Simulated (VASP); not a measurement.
A run of VASP 6.6.1 is set up as follows.

File INCAR:

```
SYSTEM = MgZnO4
  ALGO = Normal
  EDIFF = 1E-6
  ENCUT = 600
  GGA = PE
  GGA_COMPAT = .False.
  ISIF = 2
  ISMEAR = 0
  LASPH = .True.
  LCHARG = .False.
  LREAL = .False.
  LWAVE = .False.
  NBANDS = 32
  NELM = 120
  PREC = Accurate
  SIGMA = 0.02
```

File KPOINTS:

```
k-points
0
Gamma
  10 10 4
  0 0 0
```

File POSCAR:

```
MgZnO4
1.0
    2.8917536723      0.0000000000      0.0000000000
    0.0000000000      2.8917536723      0.0000000000
    0.0000000000      0.0000000000      9.1151476584
Mg Zn O
1 1 4
Direct
    0.0000000000      0.0000000000      0.0000000000
    0.5000000000      0.5000000000      0.5000000000
    0.0000000000      0.0000000000      0.5881128035
    0.5000000000      0.5000000000      0.0856131686
    0.5000000000      0.5000000000      0.9143868314
    0.0000000000      0.0000000000      0.4118871965
```

Potentials or basis: VASP PAW PBE potentials, release 64 (Mg_sv, Zn, O).

Command:

```sh
$ cat potpaw_PBE.64/Mg_sv/POTCAR potpaw_PBE.64/Zn/POTCAR potpaw_PBE.64/O/POTCAR > POTCAR
$ mpirun -np 1 vasp_std > vasp.out
```

(1) Estimate the largest force.

(2) What does it give for the pressure?

(3) Predict the band gap on the k mesh.

## Answers

(1) 0.132 eV/Å.

(2) 0.4 GPa.

(3) 0.88 eV (least direct gap 1.15 eV).

Caveat: the cutoff is under 1.25 times the usual one of these potentials, so pressure, stress and relaxed cells hold a basis-set (Pulay) error.

Refining the calculation:

There is a fault in the input of the VASP run above. ENCUT = 600 eV leaves little margin over the default cutoff (ENMAX) of the Mg_sv potential. An incomplete basis shows most in the stress, where it acts as a false pressure (Pulay stress), and so also in a relaxed cell. The usual choice for stresses is about 1.3 times the largest ENMAX.

The run was repeated with this line in the INCAR, and nothing else changed:

```
ENCUT = 650
```

|  | first run | second run |
| --- | --- | --- |
| pressure (GPa) | 0.41 | 0.28 |
| gap on the k mesh (eV) | 0.88 | 0.88 |
| largest force on an atom (eV/Å) | 0.132 | 0.126 |

Here the changes are small in absolute terms, which could only be known by checking.

Both runs used VASP 6.6.1, the later one in a build with local bug fixes that don't change this comparison. The second took 139 s on one core of an Intel Xeon 6975P-C, on a shared host.
